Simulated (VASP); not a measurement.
# BaHRh with RPBE: from relaxation to properties

What structure does BaHRh take at this level, and what are its properties? The steps: rough relaxation of the start cell, full relaxation (RPBE), second relaxation, density, ELF and potential (RPBE), bands along the symmetry lines (RPBE), total and projected DOS (RPBE), volume scan with RPBE and fit for RPBE. The cell is invented: other elements were put on sites of a known structure type. It may not be a known or stable phase. The atoms of the start are displaced at random from the sites of a P-6m2 cell.

Main program and level: VASP 6.6.1; RPBE; plane waves and PAW (Ba_sv, H, Rh_pv); invented cell.

## Step 1: The structure

Before any relaxation, the start is as follows. Symmetry: Cm, No. 8, monoclinic system. That holds within 0.01 Å; VASP, at its tighter tolerance, finds 1 operation. The conventional cell has a = 7.635 Å, b = 4.408 Å, c = 3.478 Å, α = 90.00°, β = 90.00°, γ = 90.00°. Ba has 6 Rh at 3.06 to 3.10 Å and 6 H at 3.07 to 3.10 Å nearest. Nearest to H lie 3 Rh at 2.54 to 2.55 Å and 6 Ba at 3.07 to 3.10 Å. Nearest to Rh lie 3 H at 2.54 to 2.55 Å and 6 Ba at 3.06 to 3.10 Å. Farther neighbours are not listed. That group holds within 0.01 Å; judged at 0.001 Å it is P1 (No. 1).

As a file:

```cif
data_structure
_symmetry_space_group_name_H-M 'P 1'
_symmetry_Int_Tables_number 1
_cell_length_a 4.4082
_cell_length_b 4.4082
_cell_length_c 3.4782
_cell_angle_alpha 90.000
_cell_angle_beta 90.000
_cell_angle_gamma 120.000
_cell_volume 58.53
loop_
_atom_site_label
_atom_site_type_symbol
_atom_site_fract_x
_atom_site_fract_y
_atom_site_fract_z
_atom_site_occupancy
Ba1 Ba 0.66771 0.33408 0.99619 1
H2 H 0.33789 0.66876 0.50106 1
Rh3 Rh 0.00493 0.00166 0.49929 1
```

## Step 2: Rough relaxation of the start cell

The start is only an estimate, so a cheap relaxation brings it near a minimum before any careful run. RPBE by itself binds more weakly than PBE and expands cells.

INCAR

```
SYSTEM = BaHRh
PREC = Normal
ENCUT = 400
EDIFF = 1E-05
NELM = 60
ISMEAR = -1
SIGMA = 0.05
LREAL = .FALSE.
ALGO = Fast
GGA = RP
NBANDS = 19
LORBIT = 11
LWAVE = .FALSE.
LCHARG = .FALSE.
IBRION = 2
NSW = 40
ISIF = 3
EDIFFG = -0.04
```

POSCAR

```
BaHRh
1.0
    4.4082341800      0.0000000000      0.0000000000
   -2.2041170900      3.8176427800      0.0000000000
    0.0000000000      0.0000000000      3.4781921800
Ba H Rh
1 1 1
Direct
    0.6677130000      0.3340770000     -0.0038100000
    0.3378930000      0.6687560000      0.5010580000
    0.0049280000      0.0016550000      0.4992880000
```

KPOINTS

```
Automatic mesh
0
Gamma
4 4 5
0 0 0
```

Potentials, in the order of the species: Ba_sv, H and Rh_pv (PBE family, release 64).

Run with:

```bash
mpirun -np 1 vasp_std
```

The program printed:

```text
[banner, memory and clock lines left out]
running    1 mpi-ranks, on    1 nodes
[...]
|                                                                             |
|               ----> ADVICE to this user running VASP <----                  |
|                                                                             |
|     You enforced a specific xc type in the INCAR file but a different       |
|     [... a line on the potential file left out ...]
|     I HOPE YOU KNOW WHAT YOU ARE DOING!                                     |
|                                                                             |

 LDA part: xc-table for (Slater+PW92), standard interpolation
 POSCAR, INCAR and KPOINTS ok, starting setup
[...]
entering main loop
       N       E                     dE             d eps       ncg     rms          rms(c)
DAV:   1     0.163260782756E+03    0.16326E+03   -0.13241E+04  1796   0.107E+03
DAV:   2    -0.308425833006E+01   -0.16635E+03   -0.16223E+03  1779   0.293E+02
DAV:   3    -0.104312750600E+02   -0.73470E+01   -0.72625E+01  2097   0.577E+01
DAV:   4    -0.107129658450E+02   -0.28169E+00   -0.28147E+00  2031   0.749E+00
[...]
RMM:  11    -0.106217064641E+02   -0.12882E-03   -0.37788E-04  1734   0.107E-01    0.115E-02
RMM:  12    -0.106217238495E+02   -0.17385E-04   -0.16528E-04  1672   0.486E-02    0.120E-02
RMM:  13    -0.106217269642E+02   -0.31147E-05   -0.34840E-05  1328   0.272E-02
   1 F= -.10621727E+02 E0= -.10616666E+02  d E =-.106217E+02
[... from here on, the cycles between the ionic steps are left out ...]
   2 F= -.10730867E+02 E0= -.10724075E+02  d E =-.109140E+00
   4 F= -.10819791E+02 E0= -.10815616E+02  d E =-.198064E+00
   7 F= -.11145185E+02 E0= -.11140435E+02  d E =-.251710E+00
  10 F= -.11279642E+02 E0= -.11274899E+02  d E =-.115849E+00
  13 F= -.11283172E+02 E0= -.11278435E+02  d E =-.119379E+00
[...]
WARNING in EDDRMM: call to ZHEGV failed, returncode =   6  3      8
  16 F= -.11289778E+02 E0= -.11285060E+02  d E =-.660608E-02
  19 F= -.11504150E+02 E0= -.11500827E+02  d E =-.220977E+00
  22 F= -.11502599E+02 E0= -.11500319E+02  d E =-.219427E+00
  25 F= -.11547366E+02 E0= -.11544890E+02  d E =-.264194E+00
  28 F= -.11606823E+02 E0= -.11604397E+02  d E =-.594561E-01
  31 F= -.11627593E+02 E0= -.11625316E+02  d E =-.130045E-01
  34 F= -.11706543E+02 E0= -.11704206E+02  d E =-.175024E-01
  37 F= -.11747450E+02 E0= -.11744532E+02  d E =-.584100E-01
  39 F= -.11847870E+02 E0= -.11845180E+02  d E =-.100420E+00
  40 F= -.11796928E+02 E0= -.11792358E+02  d E =-.494774E-01
[...]
opt :   3.5505  next Energy=   -11.864452 (dE=-0.117E+00)
```

Elapsed: 4.5 min, on 1 MPI rank of Intel Xeon 6975P-C (Granite Rapids), shared host; peak memory 0.16 GiB.

The logs omit lines about the potential files and the build; timing stands in the text.

From OUTCAR (step 2):

```text
 k-point     1 :       0.0000    0.0000    0.0000
  band No.  band energies     occupation
    ...
      9       2.1183      2.00000
     10       2.2221      2.00000
     11       3.1864      2.00000
     12       3.2673      2.00000
     13       4.1696      1.99993
     14       6.2889      0.00000
     15       7.3039      0.00000
     16       8.2249      0.00000
     17      11.0473      0.00000
     18      11.1260      0.00000
    ...

  Total        0.1276086      2.1133954      2.4946821     -1.3290842     -0.1178718      0.0460928
  in kB        3.5603030     58.9641263     69.6020965    -37.0816979     -3.2886451      1.2859970
  external PRESSURE =      44.0421753 kB  Pullay stress =       0.0000000 kB

 POSITION                                       TOTAL-FORCE (eV/Angst)
 -----------------------------------------------------------------------------------
      2.21638      1.87492      0.03056         0.427390      0.317202     -0.170405
      0.35253      2.01440      1.87938         0.112744     -1.011471      0.002033
     -0.77868      3.16510      1.83194        -0.540134      0.694269      0.168372
 -----------------------------------------------------------------------------------
    total drift:                                0.000191      0.000167      0.000502

  FREE ENERGIE OF THE ION-ELECTRON SYSTEM (eV)
  ---------------------------------------------------
  free  energy   TOTEN  =       -11.7969275689 eV

  energy  without entropy=      -11.7877889062  energy(sigma->0) =      -11.79235824

[... 19 further parts left out ...]
[key lines of the parts left out:]
E-fermi :   4.6859
```

CONTCAR:

```
BaHRh
   1.00000000000000
     4.6026462931642147    0.8747145065929560   -0.0253352337201679
    -1.4118567772085375    3.0708808119525459    0.0218317169274651
    -0.0309522888479169    0.0150026340742258    3.7366605543073526
  Ba              H               Rh
     1     1     1
Direct
     0.6151335912840820    0.4352847039583530    0.0098049678326480
     0.2578971774553904    0.5800592782206275    0.5013175881343751
     0.1375032312605275    0.9891440178210215    0.4854134440329759
```

The relaxation used up its NSW steps before forces and stress met EDIFFG.

The next step goes on from the cell that it reached.

## Step 3: Full relaxation (RPBE)

Properties are meant for the cell that this level of theory prefers, so cell and atoms are relaxed first (ISIF = 3) until forces and stress are small; EDIFFG sets the threshold.

INCAR

```
SYSTEM = BaHRh
PREC = Accurate
ENCUT = 400
EDIFF = 1E-06
NELM = 100
ISMEAR = -1
SIGMA = 0.05
LREAL = .FALSE.
ALGO = Normal
GGA = RP
NBANDS = 19
LORBIT = 11
LWAVE = .FALSE.
LCHARG = .FALSE.
IBRION = 2
NSW = 60
ISIF = 3
EDIFFG = -0.01
```

POSCAR

```
BaHRh
1.0
    4.6026462932      0.8747145066     -0.0253352337
   -1.4118567772      3.0708808120      0.0218317169
   -0.0309522888      0.0150026341      3.7366605543
Ba H Rh
1 1 1
Direct
    0.6151335913      0.4352847040      0.0098049678
    0.2578971775      0.5800592782      0.5013175881
    0.1375032313      0.9891440178      0.4854134440
```

KPOINTS

```
Automatic mesh
0
Gamma
5 7 6
0 0 0
```

Run with:

```bash
mpirun -np 1 vasp_std
```

The program printed:

```text
[banner, memory and clock lines left out]
running    1 mpi-ranks, on    1 nodes
 distrk:  each k-point on    1 cores,    1 groups
 distr:  one band on    1 cores,    1 groups

 POSCAR found type information on POSCAR BaH Rh
 POSCAR found :  3 types and       3 ions
 [... a notice as in an earlier step ...]

 LDA part: xc-table for (Slater+PW92), standard interpolation
 POSCAR, INCAR and KPOINTS ok, starting setup
 FFT: planning ... GRIDC
 FFT: planning ... GRID_SOFT
 FFT: planning ... GRID
 WAVECAR not read
 entering main loop
       N       E                     dE             d eps       ncg     rms          rms(c)
DAV:   1     0.167978931399E+03    0.16798E+03   -0.13318E+04  4452   0.108E+03
DAV:   2    -0.473405639845E+01   -0.17271E+03   -0.16861E+03  4514   0.298E+02
DAV:   3    -0.120550912690E+02   -0.73210E+01   -0.72601E+01  5441   0.594E+01
[... 7 lines left out ...]
DAV:  11    -0.118550163716E+02   -0.53563E-04   -0.16948E-04  4524   0.919E-02    0.152E-02
DAV:  12    -0.118550286476E+02   -0.12276E-04   -0.20921E-05  4532   0.336E-02    0.696E-03
DAV:  13    -0.118550285193E+02    0.12829E-06   -0.27326E-06  4696   0.129E-02
   1 F= -.11855029E+02 E0= -.11850804E+02  d E =-.118550E+02
 curvature:   0.00 expect dE= 0.000E+00 dE for cont linesearch  0.000E+00
 trial: gam= 0.00000 g(F)=  0.106E+00 g(S)=  0.208E+00 ort = 0.000E+00 (trialstep = 0.100E+01)
 search vector abs. value=  0.313E+00
 bond charge predicted
       N       E                     dE             d eps       ncg     rms          rms(c)
DAV:   1    -0.158602965512E+02   -0.40053E+01   -0.91079E+01  4034   0.999E+01    0.153E+01
DAV:   2    -0.147974940546E+02    0.10628E+01   -0.64706E+01  4346   0.461E+01    0.135E+01
DAV:   3    -0.122717686481E+02    0.25257E+01   -0.31441E+01  4357   0.227E+01    0.489E+00
[... 3 lines left out ...]
DAV:   7    -0.120249393449E+02   -0.41355E-03   -0.85066E-04  5760   0.194E-01    0.765E-02
DAV:   8    -0.120249852558E+02   -0.45911E-04   -0.24158E-04  4663   0.799E-02    0.166E-02
DAV:   9    -0.120249838765E+02    0.13793E-05   -0.23286E-05  4807   0.320E-02    0.477E-03
DAV:  10    -0.120249844250E+02   -0.54852E-06   -0.65676E-07  2722   0.659E-03
   2 F= -.12024984E+02 E0= -.12021543E+02  d E =-.169956E+00
[... from here on, the cycles between the ionic steps are left out ...]
   3 F= -.12031264E+02 E0= -.12027998E+02  d E =-.176236E+00
   4 F= -.12139833E+02 E0= -.12137676E+02  d E =-.108569E+00
   5 F= -.12217895E+02 E0= -.12216951E+02  d E =-.186630E+00
   6 F= -.12225334E+02 E0= -.12224669E+02  d E =-.194070E+00
   7 F= -.12256726E+02 E0= -.12256086E+02  d E =-.313917E-01
   8 F= -.12269854E+02 E0= -.12269182E+02  d E =-.445193E-01
   9 F= -.12291551E+02 E0= -.12290818E+02  d E =-.216977E-01
  10 F= -.12310997E+02 E0= -.12310013E+02  d E =-.411431E-01
  11 F= -.12334002E+02 E0= -.12332940E+02  d E =-.230054E-01
  12 F= -.12347796E+02 E0= -.12346626E+02  d E =-.367991E-01
  13 F= -.12348140E+02 E0= -.12346946E+02  d E =-.371428E-01
  14 F= -.12353581E+02 E0= -.12352388E+02  d E =-.544176E-02
  15 F= -.12355508E+02 E0= -.12354320E+02  d E =-.736840E-02
  16 F= -.12357327E+02 E0= -.12356124E+02  d E =-.181908E-02
  17 F= -.12357379E+02 E0= -.12356172E+02  d E =-.187078E-02
  18 F= -.12358129E+02 E0= -.12356912E+02  d E =-.749800E-03
  19 F= -.12358177E+02 E0= -.12356957E+02  d E =-.798575E-03
  20 F= -.12358685E+02 E0= -.12357515E+02  d E =-.507191E-03
  21 F= -.12358726E+02 E0= -.12357574E+02  d E =-.548262E-03
  22 F= -.12358897E+02 E0= -.12357735E+02  d E =-.171668E-03
  23 F= -.12358925E+02 E0= -.12357757E+02  d E =-.199688E-03
  24 F= -.12359026E+02 E0= -.12357830E+02  d E =-.101019E-03
  25 F= -.12359026E+02 E0= -.12357830E+02  d E =-.101017E-03
 curvature:  -2.57 expect dE=-0.680E-04 dE for cont linesearch -0.119E-07
 trial: gam= 0.31027 g(F)=  0.127E-04 g(S)=  0.137E-04 ort = 0.900E-06 (trialstep = 0.242E+01)
 search vector abs. value=  0.439E-04
 bond charge predicted
       N       E                     dE             d eps       ncg     rms          rms(c)
DAV:   1    -0.123599839576E+02   -0.95738E-03   -0.45689E-02  4040   0.242E+00    0.241E-01
DAV:   2    -0.123599963708E+02   -0.12413E-04   -0.21724E-02  4436   0.842E-01    0.222E-01
DAV:   3    -0.123591144606E+02    0.88191E-03   -0.60768E-03  4416   0.378E-01    0.502E-02
DAV:   4    -0.123590467091E+02    0.67752E-04   -0.31840E-04  4605   0.123E-01    0.138E-02
DAV:   5    -0.123590466425E+02    0.66557E-07   -0.13434E-05  4733   0.280E-02    0.971E-03
DAV:   6    -0.123590449941E+02    0.16484E-05   -0.14740E-06  3135   0.103E-02    0.112E-03
DAV:   7    -0.123590449055E+02    0.88620E-07   -0.13789E-07  2122   0.296E-03
  26 F= -.12359045E+02 E0= -.12357843E+02  d E =-.185320E-04
 trial-energy change:   -0.000019  1 .order   -0.000019   -0.000065    0.000027
 step:   1.7142(harm=  1.7142)  dis= 0.00066  next Energy=   -12.359049 (dE=-0.229E-04)
 reached required accuracy - stopping structural energy minimisation
```

Wall time 9.3 min (1 MPI rank); peak memory 0.23 GiB.

Parts of OUTCAR (step 3):

```text
  LATTYP: Found a triclinic cell.
 ALAT       =     9.9215074675
 B/A-ratio  =     1.0212302380
 C/A-ratio  =     1.0509664020
 COS(alpha) =     0.0027719942
 COS(beta)  =     0.5953816794
 COS(gamma) =     0.8032203231

The static configuration has the point symmetry C_1 .

 Found    106 irreducible k-points:

   k-points           NKPTS =    106   k-points in BZ     NKDIM =    106   number of bands    NBANDS=     19

   dimension x,y,z NGX =    32 NGY =   24 NGZ =   24
   dimension x,y,z NGXF=    64 NGYF=   48 NGZF=   48

   ENCUT  =  400.0 eV  29.40 Ry    5.42 a.u.   7.64  5.51  6.09*2*pi/ulx,y,z

   NELECT =      26.0000    total number of electrons

 E-fermi :   4.2783

 k-point     1 :       0.0000    0.0000    0.0000
  band No.  band energies     occupation
    ...
      9       1.5860      2.00000
     10       2.1970      2.00000
     11       3.2451      2.00000
     12       3.4443      2.00000
     13       3.4635      2.00000
     14       6.1885      0.00000
     15       7.1144      0.00000
     16      10.1130      0.00000
     17      10.1581      0.00000
     18      10.4497      0.00000
    ...

 k-point     2 :       0.2000   -0.0000   -0.0000
  band No.  band energies     occupation
    ...
      9       1.9482      2.00000
     10       2.4951      2.00000
     11       3.3170      2.00000
     12       3.4499      2.00000
     13       3.4902      2.00000
     14       6.0280      0.00000
     15       6.6569      0.00000
     16       8.0313      0.00000
     17       9.2566      0.00000
     18       9.8285      0.00000
    ...

  Total       -0.0053587     -0.0247440      0.0019247      0.0044864     -0.0001472     -0.0006625
  in kB       -0.1411794     -0.6519009      0.0507088      0.1181992     -0.0038788     -0.0174547
  external PRESSURE =      -0.2474572 kB  Pullay stress =       0.0000000 kB

  energy-cutoff  :      400.00
  volume of cell :       60.81
      direct lattice vectors                 reciprocal lattice vectors
     3.980611737  1.114087630 -0.002376461     0.230976509  0.072321177 -0.000028963
    -1.068068539  3.411155650  0.001729663    -0.075437375  0.269535666 -0.000230070
    -0.000537127  0.003364533  4.117797450     0.000164988 -0.000071479  0.242848353

 POSITION                                       TOTAL-FORCE (eV/Angst)
 -----------------------------------------------------------------------------------
      2.13174      2.46209      4.11272         0.000752     -0.001072     -0.001092
      0.13960      1.90011      2.05438         0.000422      0.006971      0.000523
      0.67727      0.19680      2.05357        -0.001174     -0.005899      0.000569
 -----------------------------------------------------------------------------------
    total drift:                                0.000116      0.000414     -0.000445

  FREE ENERGIE OF THE ION-ELECTRON SYSTEM (eV)
  ---------------------------------------------------
  free  energy   TOTEN  =       -12.3590449055 eV

  energy  without entropy=      -12.3566411816  energy(sigma->0) =      -12.35784304

 reached required accuracy - stopping structural energy minimisation

 total charge
# of ion       s       p       d       tot
------------------------------------------
    1        2.036   5.582   0.373   7.991
    2        0.543   0.017   0.000   0.560
    3        0.345   6.090   7.411  13.846
--------------------------------------------------
tot          2.925  11.688   7.785  22.397

[... 1 part as in an earlier step ...]

[... 7 further parts left out ...]
```

CONTCAR:

```
BaHRh
   1.00000000000000
     3.9806117365820217    1.1140876299617439   -0.0023764608731941
    -1.0680685394134621    3.4111556502112479    0.0017296627330962
    -0.0005371267510800    0.0033645334888779    4.1177974504780348
  Ba              H               Rh
     1     1     1
Direct
     0.6703234801420059    0.5018632520224403    0.9989421545766367
     0.1696039874267091    0.5011432821899107    0.4987898620086250
     0.1706065325312866    0.0014814657876439    0.4988039833147428
```

The gap is read on the k-mesh alone, so it is an upper bound where the band edges lie off the mesh. Harder data sets than Ba_sv exist (the GW ones), and pressures, volumes and forces can shift noticeably with them. The PAW data sets were made with PBE, which is usual practice but a small mismatch for other functionals.

Step by step (22 of 26):

| step | energy less that of the first step (eV) | largest force (eV/Å) | pressure (GPa) | volume (Å³) |
| --- | --- | --- | --- | --- |
| 1 | 0.0000 | 1.0124 | 4.57 | 57.43 |
| 2 | -0.1700 | 0.6155 | -0.72 | 62.05 |
| 3 | -0.1762 | 0.6505 | -1.84 | 63.40 |
| 5 | -0.3629 | 0.4474 | -0.24 | 62.07 |
| 6 | -0.3703 | 0.3250 | -0.63 | 62.41 |
| 7 | -0.4017 | 0.2170 | 0.06 | 61.33 |
| 8 | -0.4148 | 0.3992 | 1.09 | 60.07 |
| 9 | -0.4365 | 0.3700 | 0.44 | 60.57 |
| 11 | -0.4790 | 0.1995 | -0.32 | 61.06 |
| 12 | -0.4928 | 0.1843 | 0.22 | 60.55 |
| 13 | -0.4931 | 0.2260 | 0.36 | 60.43 |
| 14 | -0.4986 | 0.1421 | -0.03 | 60.88 |
| 15 | -0.5005 | 0.0729 | -0.36 | 61.29 |
| 16 | -0.5023 | 0.0433 | 0.09 | 60.71 |
| 18 | -0.5031 | 0.0278 | 0.02 | 60.72 |
| 19 | -0.5031 | 0.0209 | -0.02 | 60.75 |
| 20 | -0.5037 | 0.0190 | 0.02 | 60.77 |
| 21 | -0.5037 | 0.0279 | 0.03 | 60.78 |
| 22 | -0.5039 | 0.0136 | -0.04 | 60.85 |
| 24 | -0.5040 | 0.0123 | 0.05 | 60.75 |
| 25 | -0.5040 | 0.0123 | 0.04 | 60.75 |
| 26 | -0.5040 | 0.0070 | -0.02 | 60.81 |

| cell as run | before | after | change |
| --- | --- | --- | --- |
| a (Å) | 4.685 | 4.134 | -11.8 % |
| b (Å) | 3.380 | 3.574 | +5.8 % |
| c (Å) | 3.737 | 4.118 | +10.2 % |
| α (°) | 89.22 | 89.93 | +0.8 % |
| β (°) | 90.73 | 90.03 | -0.8 % |
| γ (°) | 103.93 | 91.75 | -11.7 % |
| volume (Å³/atom) | 19.14 | 20.27 | +5.9 % |

The atoms that moved most (Å, as changes of fractional coordinates times the final cell):

| atom | dx | dy | dz | length |
| --- | --- | --- | --- | --- |
| H2 | -0.267 | -0.368 | -0.010 | 0.455 |
| Ba1 | 0.149 | 0.289 | -0.045 | 0.328 |
| Rh3 | 0.119 | 0.079 | 0.055 | 0.153 |

Final coordinates:

```xyz
3
Lattice="3.9806 1.1141 -0.0024 -1.0681 3.4112 0.0017 -0.0005 0.0034 4.1178" Properties=species:S:1:pos:R:3 pbc="T T T"
Ba    2.1323    2.4587   -0.0051
H     0.1396    1.9001    2.0544
Rh   -0.3908    3.6080    2.0553
```

Numbers from this step:

| Item | Value |
| --- | --- |
| electrons | 26 |
| bands | 19 |
| irreducible k-points | 106 |
| symmetry operations | 1 |
| free energy (TOTEN) | -12.36 eV |
| energy at zero smearing | -12.36 eV |
| Fermi energy | 4.278 eV |
| pressure | -0.02475 GPa |
| metallic | no |
| valence top at k | 0, 0.1429, 0.5 |
| conduction bottom at k | 0, 0, 0.5 |
| least direct gap at k | 0, 0.1429, 0.5 |
| SCF cycles over all ionic steps | 205 |
| gap on the k-mesh | 0.1298 eV |
| least direct gap on the k-mesh | 0.2112 eV |

It ends with a largest force of 0.007 eV/Å and a pressure of -0.02 GPa.

## A fault in the set-up: a gap that belongs to the k points

The gap of the cell relaxation in step 3 is read on a 5×7×6 mesh. That only samples the bands. Where the band edges lie between the points the gap comes out too wide, and bands that touch or cross can seem to have a gap. VASP doesn't warn of that.

Below, "first run" is the cell relaxation in step 3. The reruns are single points on the cell at which that run ended, with a narrow smearing, on meshes that are multiples of six and so hold the zone's halves and thirds. Changes from the first run's INCAR to the rerun's:

```diff
-ISMEAR = -1
+ISMEAR = 0
-SIGMA = 0.05
+SIGMA = 0.01
-IBRION = 2
-NSW = 60
-ISIF = 3
+ISIF = 2
-EDIFFG = -0.01
```

The rerun's KPOINTS:

```
Automatic mesh
0
Gamma
18 18 18
0 0 0
```

Started by `mpirun -np 2 vasp_std`, the last run ends with:

```text
DAV:  11    -0.123914746489E+02   -0.54188E-04   -0.76004E-05135152   0.548E-02    0.149E-02
DAV:  12    -0.123914808094E+02   -0.61605E-05   -0.10981E-05144232   0.191E-02    0.505E-03
DAV:  13    -0.123914804567E+02    0.35266E-06   -0.12149E-06116696   0.697E-03
   1 F= -.12391480E+02 E0= -.12391472E+02  d E =-.159815E-04
```

The runs side by side ("none" means an overlap, or a gap under 0.02 eV):

| run | k mesh | gap (eV) | wall time |
| --- | --- | --- | --- |
| first run | 5×7×6 | 0.130 | 9.3 min on 1 rank |
| the same again | 5×7×6 | 0.130 | 12 min on 1 rank |
| test | 12×12×12 | none | 4.8 min on 1 rank |
| rerun | 18×18×18 | none | 8.5 min on 2 ranks |

The first run was on 1 MPI rank of Intel Xeon 6975P-C (Granite Rapids), shared host. The later ones used another build of VASP 6.6.1, on AMD EPYC (Zen 3 and Zen 4) in virtual machines on shared hosts, so their times compare only roughly.

The gap of 0.130 eV came from the sampling. With RPBE, this cell of BaHRh has none above 0.02 eV: its bands overlap, touch or nearly touch, so at this level it is a metal or semimetal for practical purposes. Whether the real material has a gap is another question, since such functionals tend to underestimate gaps. Where the text above gives it a gap or calls it not metallic, that holds for the sampled points alone. Any other gap in this study is an upper bound in the same way, and wasn't redone in this section.

[end of part 1 of 4]

[Lines on the potential files, build, host, timing and source positions are cut from VASP's logs without a mark.]

[Logs are printed without paths, hosts, clocks, repeated set-up lines and the standing remarks that a program may print on its own settings, such as how far it seeks lower states.]

[Hosts, paths, dates, database ids (printed as entryN), source tags and the programs' standing remarks are cut or masked in the printed files.]

[In band tables of VASP the shares of atoms and orbitals are scaled to a sum of 1 inside the atoms' spheres.]
